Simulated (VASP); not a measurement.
# CdS (Greenockite) with LDA: from relaxation to properties, part 5 of 6

Aim: relax CdS (Greenockite), then compute properties on the relaxed cell. The start is a cell from a database of measured crystal structures.

VASP 6.6.1, plane waves and PAW; the level of theory is named at each step.

So far, gap on the k-mesh (eV): step 2 (relaxing cell and atoms (LDA)) 1.04; step 3 (second relaxation) 1.05; step 6 (total and projected DOS (LDA)) 1.05; step 7 (independent-particle dielectric function (LDA)) 1.05; step 9 (a semilocal run for the hybrid's start) 1.04.

The database entry behind the starting cell differs from later determinations by our own check (about 0.35 % long), so it need not match the best structure at ambient conditions.

### 10. Bands along the symmetry lines (HSE06)

This step: HSE06; plane waves and PAW (Cd, S) (VASP 6.6.1).

HSE06 mixes in a quarter of exact exchange at short range, at far higher cost; in semiconductors this cures much of the gap error, while metals seldom gain.

INCAR

```
SYSTEM = CdS
PREC = Accurate
ENCUT = 400
EDIFF = 1E-06
NELM = 100
ISMEAR = 0
SIGMA = 0.05
LREAL = .FALSE.
ALGO = Normal
LHFCALC = .TRUE.
AEXX = 0.25
GGA = PE
HFSCREEN = 0.2
LASPH = .TRUE.
NBANDS = 24
PRECFOCK = Fast
LORBIT = 11
LWAVE = .FALSE.
LCHARG = .FALSE.
KPAR = 4
```

POSCAR

```
CdS
1.0
    4.0760154983      0.0000000000      0.0000000000
   -2.0380077491      3.5299329677      0.0000000000
    0.0000000000      0.0000000000      6.6442264195
Cd S
2 2
Direct
    0.3333333333      0.6666666667      0.9995662760
    0.6666666667      0.3333333333      0.4995662760
    0.3333333333      0.6666666667      0.3754337240
    0.6666666667      0.3333333333      0.8754337240
```

KPOINTS

```
Automatic mesh
0
Gamma
4 4 2
0 0 0
```

KPOINTS_OPT

```
Line mode
6
Line-mode
Reciprocal
  0.00000000   0.00000000   0.00000000 GAMMA
  0.50000000   0.00000000   0.00000000 M

  0.50000000   0.00000000   0.00000000 M
  0.33333333   0.33333333   0.00000000 K

  0.33333333   0.33333333   0.00000000 K
  0.00000000   0.00000000   0.00000000 GAMMA

  0.00000000   0.00000000   0.00000000 GAMMA
  0.00000000   0.00000000   0.50000000 A

  0.00000000   0.00000000   0.50000000 A
  0.50000000   0.00000000   0.50000000 L

  0.50000000   0.00000000   0.50000000 L
  0.33333333   0.33333333   0.50000000 H

  0.33333333   0.33333333   0.50000000 H
  0.00000000   0.00000000   0.50000000 A

  0.50000000   0.00000000   0.50000000 L
  0.50000000   0.00000000   0.00000000 M

  0.33333333   0.33333333   0.00000000 K
  0.33333333   0.33333333   0.50000000 H
```

PAW data sets: Cd and S (LDA family, release 64).

The run starts from files that an earlier step left in the folder.

On the command line:

```bash
$ mpirun -np 4 vasp_std
```

Log:

```text
[banner, memory and clock lines left out]
running    4 mpi-ranks, on    1 nodes
 distrk:  each k-point on    1 cores,    4 groups
 distr:  one band on    1 cores,    1 groups

 POSCAR found type information on POSCAR CdS
 POSCAR found :  2 types and       4 ions
|                                                                             |
|               ----> ADVICE to this user running VASP <----                  |
|                                                                             |
|     You enforced a specific xc type in the INCAR file but a different       |
|     [... a line on the potential file left out ...]
|     I HOPE YOU KNOW WHAT YOU ARE DOING!                                     |
|                                                                             |

 LDA part: xc-table for (Slater+PW92), standard interpolation
 found WAVECAR, reading the header
 POSCAR, INCAR and KPOINTS ok, starting setup
 FFT: planning ... GRIDC
 FFT: planning ... GRID_SOFT
 FFT: planning ... GRID
 reading WAVECAR
 the WAVECAR file was read successfully
 initial charge from wavefunction
 entering main loop
       N       E                     dE             d eps       ncg     rms          rms(c)
DAV:   1    -0.152389122287E+02   -0.15239E+02   -0.24492E+00   416   0.148E+01    0.539E+00
DAV:   2    -0.152197423530E+02    0.19170E-01   -0.20929E-01   424   0.550E+00    0.304E+00
DAV:   3    -0.152051533114E+02    0.14589E-01   -0.35995E-02   472   0.193E+00    0.197E+00
DAV:   4    -0.152034788907E+02    0.16744E-02   -0.60893E-03   448   0.581E-01    0.124E+00
DAV:   5    -0.152032792038E+02    0.19969E-03   -0.77424E-04   456   0.169E-01    0.754E-01
DAV:   6    -0.152031818442E+02    0.97360E-04   -0.59988E-05   456   0.553E-02    0.433E-01
DAV:   7    -0.152031424292E+02    0.39415E-04   -0.18717E-05   456   0.282E-02    0.236E-01
DAV:   8    -0.152031315393E+02    0.10890E-04   -0.84953E-06   440   0.179E-02    0.127E-01
DAV:   9    -0.152031288995E+02    0.26398E-05   -0.30544E-06   448   0.112E-02    0.688E-02
DAV:  10    -0.152031285616E+02    0.33790E-06   -0.12553E-06   344   0.744E-03
   1 F= -.15203129E+02 E0= -.15203129E+02  d E =-.149213E-16
 Start KPOINTS_OPT (optional k-point list driver)
k-point batch [1-8\54]
       N       E                     dE             ncg
DAV:   1     0.599797899872E+03   -0.39742E+04      400
DAV:   2    -0.155677419905E+04   -0.21566E+04      424
DAV:   3    -0.169535380198E+04   -0.13858E+03      448
DAV:   4    -0.169832654998E+04   -0.29727E+01      456
DAV:   5    -0.169836055640E+04   -0.34006E-01      464
DAV:   6    -0.169836118196E+04   -0.62556E-03      456
DAV:   7    -0.169836119838E+04   -0.16426E-04      448
DAV:   8    -0.169836119890E+04   -0.51645E-06      344
[...]
k-point batch [49-54\54]
       N       E                     dE             ncg
DAV:   1     0.240012759056E+04   -0.59929E+04      296
DAV:   2     0.829063830331E+03   -0.15711E+04      296
DAV:   3     0.734281774577E+03   -0.94782E+02      368
DAV:   4     0.732252400887E+03   -0.20294E+01      336
DAV:   5     0.732232028605E+03   -0.20372E-01      336
DAV:   6     0.732231726731E+03   -0.30187E-03      336
DAV:   7     0.732231720194E+03   -0.65369E-05      336
DAV:   8     0.732231720038E+03   -0.15570E-06      240
```

The job ended after 3.5 min (4 MPI ranks of Intel Xeon 6975P-C (Granite Rapids), shared host; peak memory 1.2 GiB; 14 min of CPU time).

From OUTCAR (step 10):

```text
   k-points           NKPTS =      8   k-points in BZ     NKDIM =     32   number of bands    NBANDS=     24

   NELECT =      36.0000    total number of electrons

  exchange ACFDT corr.  =         0.00000000  see jH, gK, PRB 81, 115126

 E-fermi :   1.3370

 k-point     1 :       0.0000    0.0000    0.0000
  band No.  band energies     occupation
    ...
     14       0.1779      2.00000
     15       0.1779      2.00000
     16       0.9977      2.00000
     17       1.0524      2.00000
     18       1.0524      2.00000
     19       3.4321      0.00000
     20       5.0376      0.00000
     21       8.7044      0.00000
     22       8.7044      0.00000
     23       8.9955      0.00000
    ...

 POSITION                                       TOTAL-FORCE (eV/Angst)
 -----------------------------------------------------------------------------------
     -0.00000      2.35329      6.64134         0.000000     -0.000000      0.004752
      2.03801      1.17664      3.31923        -0.000000      0.000000      0.004752
     -0.00000      2.35329      2.49447        -0.000000      0.000000     -0.004752
      2.03801      1.17664      5.81658         0.000000     -0.000000     -0.004752
 -----------------------------------------------------------------------------------
    total drift:                               -0.000040      0.000013      0.000033

  FREE ENERGIE OF THE ION-ELECTRON SYSTEM (eV)
  ---------------------------------------------------
  free  energy   TOTEN  =       -15.2031285616 eV

  energy  without entropy=      -15.2031285616  energy(sigma->0) =      -15.20312856

[... 8 parts as in an earlier step ...]

[... 8 further parts left out ...]
```

The k-mesh is coarse for exact exchange; levels may shift by about 0.1 eV on a finer one. The PAW data sets were made with LDA, a small mismatch for this functional.

Numbers from this step:

```
SCF cycles                        : 10
free energy (TOTEN)               : -15.20 eV
Fermi energy                      : 1.337 eV
least gap on mesh and path        : 2.379 eV
least direct gap on mesh and path : 2.380 eV
```

The electronic bands at the labelled points (eV, zero at the valence-band top; v1 is the highest filled band, c1 the lowest empty one):

| point | v4 | v3 | v2 | v1 | c1 | c2 | c3 | c4 |
| --- | --- | --- | --- | --- | --- | --- | --- | --- |
| Γ | -0.87 | -0.05 | 0.00 | 0.00 | 2.38 | 3.99 | 7.65 | 7.65 |
| 0.40 of the way | -1.58 | -1.37 | -0.39 | -0.30 | 3.80 | 5.11 | 6.77 | 7.82 |
| M | -3.02 | -2.16 | -1.49 | -0.87 | 4.94 | 4.98 | 6.07 | 7.87 |
| 0.40 of the way | -3.01 | -2.45 | -1.60 | -1.24 | 5.46 | 5.63 | 5.93 | 7.82 |
| K | -3.55 | -2.13 | -2.13 | -1.90 | 5.49 | 6.61 | 6.61 | 8.33 |
| 0.60 of the way | -2.06 | -1.48 | -0.51 | -0.48 | 4.14 | 5.51 | 6.70 | 7.29 |
| Γ | -0.87 | -0.05 | 0.00 | 0.00 | 2.38 | 3.99 | 7.65 | 7.65 |
| 0.40 of the way | -0.80 | -0.75 | -0.09 | -0.09 | 3.00 | 4.04 | 7.59 | 7.69 |
| A | -0.45 | -0.45 | -0.45 | -0.45 | 4.07 | 4.07 | 7.40 | 7.40 |
| 0.60 of the way | -1.58 | -1.58 | -1.20 | -1.20 | 4.93 | 4.93 | 6.67 | 6.67 |
| L | -1.55 | -1.55 | -1.53 | -1.53 | 4.55 | 4.55 | 6.53 | 6.53 |
| 0.40 of the way | -2.07 | -2.07 | -1.37 | -1.37 | 4.98 | 4.98 | 6.79 | 6.79 |
| H | -2.79 | -2.79 | -1.30 | -1.30 | 5.63 | 5.63 | 7.14 | 7.14 |
| 0.40 of the way | -1.83 | -1.83 | -1.43 | -1.43 | 5.44 | 5.44 | 6.85 | 6.85 |
| A | -0.45 | -0.45 | -0.45 | -0.45 | 4.07 | 4.07 | 7.40 | 7.41 |
| jump to L | -1.55 | -1.55 | -1.53 | -1.53 | 4.55 | 4.55 | 6.53 | 6.53 |
| 0.40 of the way | -2.25 | -1.91 | -1.26 | -1.16 | 4.34 | 4.97 | 6.64 | 6.83 |
| M | -3.02 | -2.16 | -1.49 | -0.87 | 4.94 | 4.98 | 6.07 | 7.87 |
| jump to K | -3.55 | -2.13 | -2.13 | -1.90 | 5.49 | 6.61 | 6.61 | 8.33 |
| 0.40 of the way | -3.41 | -2.09 | -1.82 | -1.82 | 5.81 | 6.30 | 6.30 | 8.19 |
| H | -2.79 | -2.79 | -1.30 | -1.30 | 5.63 | 5.63 | 7.14 | 7.14 |

Of the projections kept (Cd, S), the largest for each band there; the rest of the weight can lie on other orbitals:

| point | v4 | v3 | v2 | v1 | c1 | c2 | c3 | c4 |
| --- | --- | --- | --- | --- | --- | --- | --- | --- |
| Γ | S 0.77 | S 0.79 | S 0.79 | S 0.79 | Cd 0.52 | Cd 0.72 | Cd 1.00 | Cd 1.00 |
| M | S 0.71 | S 0.78 | S 0.74 | S 0.78 | Cd 0.84 | Cd 0.58 | Cd 0.55 | S 0.59 |
| K | S 0.76 | S 0.73 | S 0.73 | S 0.73 | Cd 0.86 | Cd 0.51 | Cd 0.51 | S 0.73 |
| Γ | S 0.77 | S 0.79 | S 0.79 | S 0.79 | Cd 0.52 | Cd 0.72 | Cd 1.00 | Cd 1.00 |
| A | S 0.78 | S 0.78 | S 0.78 | S 0.78 | Cd 0.54 | Cd 0.54 | Cd 0.51 | Cd 0.51 |
| L | S 0.77 | S 0.77 | S 0.76 | S 0.76 | Cd 0.72 | Cd 0.72 | Cd 0.79 | Cd 0.79 |

The gap moves by +1.33 eV against LDA, which ran on another mesh.

### 11. Band structure (TB-mBJ)

This step: TB-mBJ; plane waves and PAW (Cd, S) (VASP 6.6.1).

The mesh alone shows little of the dispersion and can miss band extrema, so KPOINTS_OPT adds a path through the symmetry points after the self-consistent cycle. TB-mBJ is a local potential fitted to gaps: it costs far less than a hybrid but gives no energy.

INCAR

```
SYSTEM = CdS
PREC = Accurate
ENCUT = 400
EDIFF = 1E-06
NELM = 150
ISMEAR = 0
SIGMA = 0.05
LREAL = .FALSE.
ALGO = Normal
METAGGA = MBJ
LASPH = .TRUE.
NBANDS = 32
LORBIT = 11
LWAVE = .FALSE.
LCHARG = .FALSE.
KPAR = 4
```

POSCAR is that of step 10.

KPOINTS

```
Automatic mesh
0
Gamma
6 6 4
0 0 0
```

KPOINTS_OPT, as its differences from that of step 10:

```diff
@@ -1,3 +1,3 @@
 Line mode
-6
+16
 Line-mode
```

On the command line:

```bash
$ mpirun -np 4 vasp_std
```

Log:

```text
[banner, memory and clock lines left out]
running    4 mpi-ranks, on    1 nodes
[...]
[... a notice as in an earlier step ...]

 LDA part: xc-table for (None), standard interpolation
 POSCAR, INCAR and KPOINTS ok, starting setup
[...]
entering main loop
       N       E                     dE             d eps       ncg     rms          rms(c)
DAV:   1     0.820328215150E+02    0.82033E+02   -0.14947E+04  1352   0.846E+02
DAV:   2    -0.142318624112E+03   -0.22435E+03   -0.21463E+03  1520   0.256E+02
DAV:   3    -0.152495231650E+03   -0.10177E+02   -0.10129E+02  1648   0.569E+01
DAV:   4    -0.152559268456E+03   -0.64037E-01   -0.64029E-01  1488   0.446E+00
[...]
DAV:   8    -0.148918949973E+03    0.43279E+01   -0.58968E+00  1424   0.195E+01    0.164E+01
DAV:   9    -0.148287574082E+03    0.63138E+00   -0.10673E+00  1576   0.584E+00    0.189E+01
DAV:  10    -0.149680530992E+03   -0.13930E+01   -0.83172E-01  1472   0.506E+00    0.187E+01
[... 130 further cycles ...]
DAV: 141    -0.100386733836E+03    0.50595E+01   -0.36570E+01  1576   0.111E+02    0.175E+01
DAV: 142    -0.981597861694E+02    0.22269E+01   -0.49134E+01  1432   0.249E+02    0.149E+01
DAV: 143    -0.102201689163E+03   -0.40419E+01   -0.19142E+01  1352   0.362E+01    0.222E+01
DAV: 144    -0.991905176311E+02    0.30112E+01   -0.38834E+01  1344   0.159E+02    0.238E+01
[...]
DAV: 148    -0.100919514965E+03    0.72848E+00   -0.53172E+01  1368   0.220E+02    0.256E+01
DAV: 149    -0.103776341869E+03   -0.28568E+01   -0.15680E+01  2008   0.415E+01    0.291E+01
DAV: 150    -0.104011426063E+03   -0.23508E+00   -0.96720E+00  1976   0.452E+01
|                                                                             |
|           W    W    AA    RRRRR   N    N  II  N    N   GGGG   !!!           |
|           W    W   A  A   R    R  NN   N  II  NN   N  G    G  !!!           |
|           W    W  A    A  R    R  N N  N  II  N N  N  G       !!!           |
|           W WW W  AAAAAA  RRRRR   N  N N  II  N  N N  G  GGG   !            |
|           WW  WW  A    A  R   R   N   NN  II  N   NN  G    G                |
|           W    W  A    A  R    R  N    N  II  N    N   GGGG   !!!           |
|                                                                             |
|     The electronic self-consistency was not achieved in the given           |
|     number of steps (NELM). The forces and other quantities evaluated       |
|     might not be reliable so examine the results carefully. If you find     |
|     spurious results, we suggest increasing NELM, if you were close to      |
|     convergence or switching to a different ALGO or adjusting the           |
|     density mixing parameters otherwise.                                    |
|                                                                             |

   1 F= -.10401143E+03 E0= -.10401143E+03  d E =-.198894E-21
 Start KPOINTS_OPT (optional k-point list driver)
k-point batch [1-21\144]
       N       E                     dE             ncg
DAV:   1     0.873271406046E+04   -0.32114E+04     2208
DAV:   2     0.222398637273E+04   -0.65087E+04     2144
DAV:   3     0.179939748743E+04   -0.42459E+03     2376
DAV:   4     0.178218677813E+04   -0.17211E+02     2192
[...]
DAV:  10     0.178049844744E+04   -0.57882E-05     1736
DAV:  11     0.178049844631E+04   -0.11353E-05     1536
DAV:  12     0.178049844597E+04   -0.33938E-06     1384
[...]
k-point batch [127-144\144]
       N       E                     dE             ncg
DAV:   1     0.101788872470E+05   -0.11639E+05     1904
DAV:   2     0.481703959239E+04   -0.53618E+04     1832
DAV:   3     0.445878584961E+04   -0.35825E+03     2088
DAV:   4     0.444558108823E+04   -0.13205E+02     1904
[...]
DAV:   9     0.444447571847E+04   -0.32892E-04     2096
DAV:  10     0.444447571584E+04   -0.26254E-05     1520
DAV:  11     0.444447571563E+04   -0.21070E-06     1400
```

Wall time 2.1 min (4 MPI ranks); peak memory 0.92 GiB.

Parts of OUTCAR (step 11):

```text
 k-point     1 :       0.0000    0.0000    0.0000
  band No.  band energies     occupation
    ...
     14       7.1330      2.00000
     15       7.1484      2.00000
     16       7.3834      2.00000
     17       7.4653      2.00000
     18       7.4834      2.00000
     19      17.2855      0.00000
     20      18.8619      0.00000
     21      20.4764      0.00000
     22      20.7121      0.00000
     23      20.7408      0.00000
    ...

  Total      -56.7370749    -56.7370749    -65.6992920     -0.0000000     -0.0000000      0.0000000
  in kB     -950.8911718   -950.8911718  -1101.0944238     -0.0000000     -0.0000000      0.0000000
  external PRESSURE =   -1000.9589225 kB  Pullay stress =       0.0000000 kB

 POSITION                                       TOTAL-FORCE (eV/Angst)
 -----------------------------------------------------------------------------------
     -0.00000      2.35329      6.64134        -0.000000     -0.000000     -3.401143
      2.03801      1.17664      3.31923         0.000000     -0.000000     -3.401143
     -0.00000      2.35329      2.49447         0.000000      0.000000      3.401143
      2.03801      1.17664      5.81658         0.000000     -0.000000      3.401143
 -----------------------------------------------------------------------------------
    total drift:                                0.000005      0.000009    -14.128659

  FREE ENERGIE OF THE ION-ELECTRON SYSTEM (eV)
  ---------------------------------------------------
  free  energy   TOTEN  =      -104.0114260633 eV

  energy  without entropy=     -104.0114260633  energy(sigma->0) =     -104.01142606

[... 9 parts as in an earlier step ...]

[... 10 further parts left out ...]
[key lines of the parts left out:]
E-fermi :   7.8052
```

EDIFF was not reached within NELM cycles, so the run counts as unconverged.

### Mending the failed run

The band run in step 11 didn't reach self-consistency in the 150 steps that NELM allowed. Late in its longest cycle it stood at:

```text
DAV: 148    -0.100919514965E+03    0.72848E+00   -0.53172E+01  1368   0.220E+02    0.256E+01
DAV: 149    -0.103776341869E+03   -0.28568E+01   -0.15680E+01  2008   0.415E+01    0.291E+01
DAV: 150    -0.104011426063E+03   -0.23508E+00   -0.96720E+00  1976   0.452E+01
```

VASP says so:

```text
 -----------------------------------------------------------------------------
|                                                                             |
|           W    W    AA    RRRRR   N    N  II  N    N   GGGG   !!!           |
|           W    W   A  A   R    R  NN   N  II  NN   N  G    G  !!!           |
|           W    W  A    A  R    R  N N  N  II  N N  N  G       !!!           |
|           W WW W  AAAAAA  RRRRR   N  N N  II  N  N N  G  GGG   !            |
|           WW  WW  A    A  R   R   N   NN  II  N   NN  G    G                |
|           W    W  A    A  R    R  N    N  II  N    N   GGGG   !!!           |
|                                                                             |
|     The electronic self-consistency was not achieved in the given           |
|     number of steps (NELM). The forces and other quantities evaluated       |
|     might not be reliable so examine the results carefully. If you find     |
|     spurious results, we suggest increasing NELM, if you were close to      |
|     convergence or switching to a different ALGO or adjusting the           |
|     density mixing parameters otherwise.                                    |
|                                                                             |
 -----------------------------------------------------------------------------
```

The first run and the new tries:

| run | outcome | wall time |
| --- | --- | --- |
| first run | not converged after 150 cycles | 2.1 min |
| the same settings | not converged after 150 cycles | 4.7 min |
| more electronic steps | not converged after 400 cycles | 11 min |
| gentler mixing of the density and more electronic steps | converged after 72 cycles | 2 min |

The first run was on 4 MPI ranks of Intel Xeon 6975P-C (Granite Rapids), shared host. The new runs used another build of VASP 6.6.1, on 4 MPI ranks of AMD EPYC (Zen 3) in a virtual machine, shared host. The input that worked differs from the first in these lines:

```diff
-NELM = 150
+NELM = 400
+AMIN = 0.01
+AMIX = 0.1
+BMIX = 1
```

Started by `mpirun -np 4 vasp_std`, it ends with:

```text
DAV:  70    -0.148040136505E+03   -0.19718E-05   -0.12930E-11   680   0.164E-05    0.178E-05
DAV:  71    -0.148040132497E+03    0.40078E-05   -0.92818E-12   696   0.903E-06    0.121E-05
DAV:  72    -0.148040133088E+03   -0.59133E-06   -0.33354E-12   696   0.791E-06
   1 F= -.14804013E+03 E0= -.14804013E+03  d E =-.264380E-13
```

Among its results: gap 2.795 eV.

(Part 5 of 6 ends here.)

[Lines on the potential files, build, host, timing and source positions are cut from VASP's logs without a mark.]

[Logs are printed without paths, hosts, clocks, repeated set-up lines and the standing remarks that a program may print on its own settings, such as how far it seeks lower states.]

[Hosts, paths, dates, database ids (printed as entryN), source tags and the programs' standing remarks are cut or masked in the printed files.]
